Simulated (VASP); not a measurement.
**How biaxial strain in the (001) plane changes Au**

Wanted: the elastic response of Au to biaxial strain in the (001) plane, with a fit that predicts a row left out.

Method: PBEsol; plane waves and PAW (Au), in the first sound run; inputs show where later runs differ, in VASP 6.6.1.

## Step 1: The starting structure

The structure is cubic, space group Fm-3m (No. 225). Conventional cell: a = 4.080 Å, b = 4.080 Å, c = 4.080 Å, α = 90.00°, β = 90.00°, γ = 90.00°. Nearest to Au lie 12 Au at 2.88 Å.

Structure file:

```
Au
1.0
     0.00000    2.04000    2.04000
     2.04000    0.00000    2.04000
     2.04000    2.04000    0.00000
Au
1
Direct
  0.00000 0.00000 0.00000
```

## Step 2: Relax the crystal, PBEsol

The series starts from the cell that this level prefers, so that zero strain is near zero stress.

Level: PBEsol; plane waves and PAW (Au).

File INCAR:

```
SYSTEM = Au
PREC = Accurate
ENCUT = 450
EDIFF = 1E-07
NELM = 120
ISMEAR = 1
SIGMA = 0.15
LREAL = .FALSE.
ALGO = Normal
GGA = PS
NBANDS = 11
LASPH = .TRUE.
LORBIT = 11
LWAVE = .FALSE.
LCHARG = .FALSE.
KPAR = 8
IBRION = 2
NSW = 40
ISIF = 3
EDIFFG = -0.005
POTIM = 0.4
```

File POSCAR:

```
Au
1.0
    0.0000000000      2.0400000000      2.0400000000
    2.0400000000      0.0000000000      2.0400000000
    2.0400000000      2.0400000000      0.0000000000
Au
1
Direct
    0.0000000000      0.0000000000      0.0000000000
```

File KPOINTS:

```
Automatic mesh
0
Gamma
25 25 25
0 0 0
```

The projector-augmented-wave data sets are Au (PBE family, release 64).

Command:

```bash
$ mpirun -np 8 vasp_std
```

Output:

```text
[banner, memory and clock lines left out]
running    8 mpi-ranks, on    1 nodes
[...]
|                                                                             |
|           W    W    AA    RRRRR   N    N  II  N    N   GGGG   !!!           |
|           W    W   A  A   R    R  NN   N  II  NN   N  G    G  !!!           |
|           W    W  A    A  R    R  N N  N  II  N N  N  G       !!!           |
|           W WW W  AAAAAA  RRRRR   N  N N  II  N  N N  G  GGG   !            |
|           WW  WW  A    A  R   R   N   NN  II  N   NN  G    G                |
|           W    W  A    A  R    R  N    N  II  N    N   GGGG   !!!           |
|                                                                             |
|     For optimal performance we recommend to set                             |
|       NCORE = 2 up to number-of-cores-per-socket                            |
|     NCORE specifies how many cores store one orbital (NPAR=cpu/NCORE).      |
|     This setting can greatly improve the performance of VASP for DFT.       |
[...]
DAV:   2    -0.392253276456E+01    0.35340E-03   -0.10706E-03 10385   0.274E-01    0.480E-02
DAV:   3    -0.392251601026E+01    0.16754E-04   -0.64141E-05 11351   0.650E-02    0.347E-02
DAV:   4    -0.392251432827E+01    0.16820E-05   -0.25816E-06 10700   0.117E-02    0.760E-04
DAV:   5    -0.392251428047E+01    0.47799E-07   -0.43753E-08  8373   0.184E-03
   2 F= -.39225143E+01 E0= -.39222491E+01  d E =0.254019E-05
 trial-energy change:    0.000003  1 .order    0.000001   -0.000026    0.000029
 step:   0.4429(harm=  0.4753)  dis= 0.00000  next Energy=    -3.922522 (dE=-0.564E-05)
[...]
N       E                     dE             d eps       ncg     rms          rms(c)
DAV:   1    -0.392263721343E+01   -0.12289E-03   -0.21181E-03 10472   0.450E-01    0.638E-02
DAV:   2    -0.392252546557E+01    0.11175E-03   -0.33218E-04 10346   0.153E-01    0.265E-02
DAV:   3    -0.392252149245E+01    0.39731E-05   -0.19923E-05 11351   0.362E-02    0.192E-02
DAV:   4    -0.392252242255E+01   -0.93011E-06   -0.81405E-07 10673   0.655E-03    0.589E-04
DAV:   5    -0.392252244514E+01   -0.22581E-07   -0.13026E-08  5920   0.103E-03
   3 F= -.39225224E+01 E0= -.39222574E+01  d E =-.562448E-05
[...]
reached required accuracy - stopping structural energy minimisation
```

Run time: 20 s. Hardware: 8 MPI ranks of AMD EPYC 7R43, shared host; peak memory 1.2 GiB.

Lines that name or quote the potential files are left out of all logs, and their timing lines are given in words.

OUTCAR, selected parts (step 2):

```text
  Total        0.0004654      0.0004654      0.0004654      0.0000000      0.0000000     -0.0000000
  in kB        0.0438810      0.0438810      0.0438810      0.0000000      0.0000000     -0.0000000
  external PRESSURE =       0.0438810 kB  Pullay stress =       0.0000000 kB

 POSITION                                       TOTAL-FORCE (eV/Angst)
 -----------------------------------------------------------------------------------
      0.00000      0.00000      0.00000         0.000000      0.000000     -0.000000
 -----------------------------------------------------------------------------------
    total drift:                               -0.000000     -0.000000     -0.000000

  FREE ENERGIE OF THE ION-ELECTRON SYSTEM (eV)
  ---------------------------------------------------
  free  energy   TOTEN  =        -3.9225224451 eV

  energy  without entropy=       -3.9217273519  energy(sigma->0) =       -3.92225741

 reached required accuracy - stopping structural energy minimisation

[... 3 further parts left out ...]
[key lines of the parts left out:]
E-fermi :   9.3615
```

Read from the output:

```
energy(sigma→0) of the program : -3.9223 eV
stress, compression positive   : xx, yy, zz 0.00, 0.00, 0.00 GPa
volume                         : 16.992 Å³
ionic steps                    : 3
```

## Step 3: Strain along the normal, PBEsol

One member in full: the plane is strained by 2 %, and the strain along the normal is moved by secant steps until the normal stress is under 0.012 GPa or five steps are spent; the atoms relax at each step.

This step took 4 runs, each at a new trial strain with the atoms of the one before; the last is shown.

Level: PBEsol; plane waves and PAW (Au).

Changes to INCAR since step 2:

```diff
@@ -15,7 +15,7 @@
 LCHARG = .FALSE.
-KPAR = 8
-IBRION = 2
-NSW = 40
-ISIF = 3
-EDIFFG = -0.005
-POTIM = 0.4
+KPAR = 2
+IBRION = 1
+NSW = 25
+ISIF = 2
+EDIFFG = -0.004
+POTIM = 0.3
```

File POSCAR:

```
Au
1.0
    0.0000000000      2.0813322520      1.9665138600
    2.0813322520      0.0000000000      1.9665138600
    2.0813322520      2.0813322520      0.0000000000
Au
1
Direct
    0.0000000000      0.0000000000      0.0000000000
```

KPOINTS is that of step 2.

Command:

```bash
$ mpirun -np 2 vasp_std
```

Output:

```text
[banner, memory and clock lines left out]
running    2 mpi-ranks, on    1 nodes
[...]
[... a notice as in an earlier step ...]

 LDA part: xc-table for (Slater+PW92), standard interpolation
 POSCAR, INCAR and KPOINTS ok, starting setup
[...]
entering main loop
       N       E                     dE             d eps       ncg     rms          rms(c)
DAV:   1     0.405163853119E+02    0.40516E+02   -0.52267E+03 28725   0.787E+02
DAV:   2    -0.376093731428E+01   -0.44277E+02   -0.41649E+02 29362   0.177E+02
DAV:   3    -0.426090872466E+01   -0.49997E+00   -0.49947E+00 29917   0.183E+01
DAV:   4    -0.426249046809E+01   -0.15817E-02   -0.15817E-02 29167   0.120E+00
[...]
DAV:   9    -0.392203096068E+01    0.15030E-04   -0.84565E-06 29299   0.282E-02    0.125E-02
DAV:  10    -0.392203403113E+01   -0.30704E-05   -0.11273E-06 29247   0.920E-03    0.142E-03
DAV:  11    -0.392203401412E+01    0.17013E-07   -0.50849E-08 18258   0.198E-03
   1 F= -.39220340E+01 E0= -.39220913E+01  d E =-.392203E+01
 BRION: g(F)=  0.563E-63 g(S)=  0.000E+00
 reached required accuracy - stopping structural energy minimisation
```

The job ended after 66 s (2 MPI ranks; peak memory 0.48 GiB; 2.2 min of CPU time).

Parts of OUTCAR (step 3):

```text
  Total       -0.0614209     -0.0614209     -0.0000331      0.0000000      0.0000000     -0.0000000
  in kB       -5.7758604     -5.7758604     -0.0031153      0.0000000      0.0000000     -0.0000000
  external PRESSURE =      -3.8516120 kB  Pullay stress =       0.0000000 kB

 POSITION                                       TOTAL-FORCE (eV/Angst)
 -----------------------------------------------------------------------------------
      0.00000      0.00000      0.00000        -0.000000      0.000000      0.000000
 -----------------------------------------------------------------------------------
    total drift:                               -0.000000     -0.000000     -0.000000

  FREE ENERGIE OF THE ION-ELECTRON SYSTEM (eV)
  ---------------------------------------------------
  free  energy   TOTEN  =        -3.9220340141 eV

  energy  without entropy=       -3.9222058693  energy(sigma->0) =       -3.92209130

[... 1 part as in an earlier step ...]

[... 3 further parts left out ...]
[key lines of the parts left out:]
E-fermi :   9.2982
```

This run gave:

- energy(sigma→0) of the program: -3.9221 eV
- stress, compression positive: xx, yy, zz -0.58, -0.58, 0.00 GPa
- ionic steps: 1

## Step 4: All members

The other members went through these steps as far as the tables show, with the same cutoff and, step by step, the same mesh; 28 runs are not shown. The session took 1.1 core hours (wall time by ranks) on a shared machine.

```csv
in-plane strain (%),strain along the normal (%),"in-plane stress, tension positive (GPa)","energy above the unstrained row, extrapolated to no smearing (meV/atom)"
-2.000,3.500,-1.913,2.346
-1.500,2.702,-1.123,0.761
-1.000,1.892,-0.438,0.014
-0.500,1.008,-0.022,-0.096
0,0.000,-0.007,0.000
0.500,-1.020,-0.088,-0.126
1.000,-1.951,?,?
1.500,-2.805,0.293,-0.239
2.000,-3.627,0.578,0.169
```

## Step 5: Stress from the known rows

A least-squares parabola through the 8 rows shown, with e the strain in %: stress = − 0.1765 e² + 0.5263 e + 0.03479 (GPa), r.m.s. residual 0.20 GPa.

At e = 1 this predicts 0.385 GPa.

## Step 6: Prediction against calculation

The calculation gives 0.024 GPa, so the prediction is 0.361 GPa too high, within twice the residual of the fit.

A cubic through all rows gives a slope of stress over strain of 11 GPa at zero strain, with a standard error of 6 GPa, and the curvature of the energy gives -13 GPa for the same modulus. The stress scatters too much for these rows to fix the modulus or the ratio of the strains; the cause was not tested.

## Step 7: What came out

| Item | Value |
| --- | --- |
| error of the predicted stress | 0.361 GPa |
| biaxial modulus | not fixed by these rows |

These are static values: temperature and zero-point motion are left out. In a metal the slopes also depend on mesh and smearing, which were held through the series.

## Correction: too coarse a k mesh for gold's stiffness

The series has a 25×25×25 mesh. That is ample for the volume, but this strain is nearly a pure shear, against which gold is soft. The stresses are then so small that the error of sampling the Fermi surface, which changes as the strain moves states across it, is as large as they are.

The reruns have denser meshes. Each takes two single points, with the unstrained crystal stretched and compressed by 1 % along the normal alone. Their stresses along and across it give the cubic crystal's bulk modulus B and its shear modulus G for that direction, and the biaxial modulus is 18BG/(3B + 4G). Changes from the first run's INCAR to the rerun's:

```diff
-IBRION = 1
-NSW = 25
-EDIFFG = -0.004
-POTIM = 0.3
```

The rerun's KPOINTS:

```
Automatic mesh
0
Gamma
62 62 62
0 0 0
```

Started by `mpirun -np 4 vasp_std`, the last run ends with:

```text
DAV:  10    -0.392301249388E+01   -0.33083E-05   -0.11700E-06474148   0.849E-03    0.124E-03
DAV:  11    -0.392301259615E+01   -0.10227E-06   -0.65996E-08320776   0.211E-03    0.415E-04
DAV:  12    -0.392301258352E+01    0.12632E-07   -0.40163E-09249000   0.561E-04
   1 F= -.39230126E+01 E0= -.39230080E+01  d E =-.139000E-04
```

The runs side by side (the first runs are the series' rows at ±1 %):

| run | k mesh | biaxial modulus (GPa) | ratio of the strains | wall time |
| --- | --- | --- | --- | --- |
| first runs | 25×25×25 | 23 | -1.92 | 2.3 min on 2 ranks, 2 runs |
| the same again | 25×25×25 | 23 | -1.92 | 72 s on 2 ranks, 2 runs |
| test | 32×32×32 | 115 | -1.56 | 95 s on 2 ranks, 2 runs |
| test | 38×38×38 | 77 | -1.71 | 4.4 min on 2 ranks, 2 runs |
| test | 44×44×44 | 67 | -1.75 | 7.2 min on 2 ranks, 2 runs |
| test | 50×50×50 | 58 | -1.78 | 4.6 min on 4 ranks, 2 runs |
| test | 56×56×56 | 65 | -1.75 | 10 min on 4 ranks, 2 runs |
| rerun | 62×62×62 | 70 | -1.73 | 13 min on 4 ranks, 2 runs |

The series hasn't fully settled: over its last three rows the biaxial modulus still varies by 12 GPa, so the rerun is uncertain by about that much. The first runs were on 2 MPI ranks of AMD EPYC 7R43 (Zen 3), shared host. The later ones used another build of VASP 6.6.1, on AMD EPYC (Zen 3 and Zen 4) in virtual machines on shared hosts, so their times compare only roughly.

The biaxial modulus goes from 23 to 70 GPa and the ratio of the strains goes from -1.92 to -1.73 (-9.7 %). The stresses and energies of the first series, and any modulus or ratio taken from them, are spoilt by the mesh and aren't gold's.

Each row was also run again on the 62×62×62 mesh, with its free strain moved until the stress in that direction was at most 0.003 GPa (18 single points, 6.2 core hours). Stresses are along the imposed strain, tension positive, and energies are above the row of zero strain:

| imposed strain (%) | free strain, first (%) | again | stress, first (GPa) | again | energy, first (meV/atom) | again |
| --- | --- | --- | --- | --- | --- | --- |
| -2.00 | 3.50 | 3.43 | -1.91 | -2.06 | 2.35 | 3.92 |
| -1.50 | 2.70 | 2.58 | -1.12 | -1.43 | 0.76 | 2.03 |
| -1.00 | 1.89 | 1.74 | -0.44 | -0.86 | 0.01 | 0.81 |
| -0.50 | 1.01 | 0.89 | -0.02 | -0.38 | -0.10 | 0.18 |
| 0.00 | 0.00 | 0.02 | -0.01 | -0.01 | 0.00 | 0.00 |
| 0.50 | -1.02 | -0.84 | -0.09 | 0.33 | -0.13 | 0.16 |
| 1.00 | -1.95 | -1.71 | 0.02 | 0.60 | -0.31 | 0.65 |
| 1.50 | -2.80 | -2.59 | 0.29 | 0.81 | -0.24 | 1.39 |
| 2.00 | -3.63 | -3.45 | 0.58 | 0.98 | 0.17 | 2.30 |

[Lines on the potential files, build, host, timing and source positions are cut from VASP's logs without a mark.]

[Logs are printed without paths, hosts, clocks, repeated set-up lines and the standing remarks that a program may print on its own settings, such as how far it seeks lower states.]

[Hosts, paths, dates, database ids (printed as entryN), source tags and the programs' standing remarks are cut or masked in the printed files.]

[In band tables of VASP the shares of atoms and orbitals are scaled to a sum of 1 inside the atoms' spheres.]
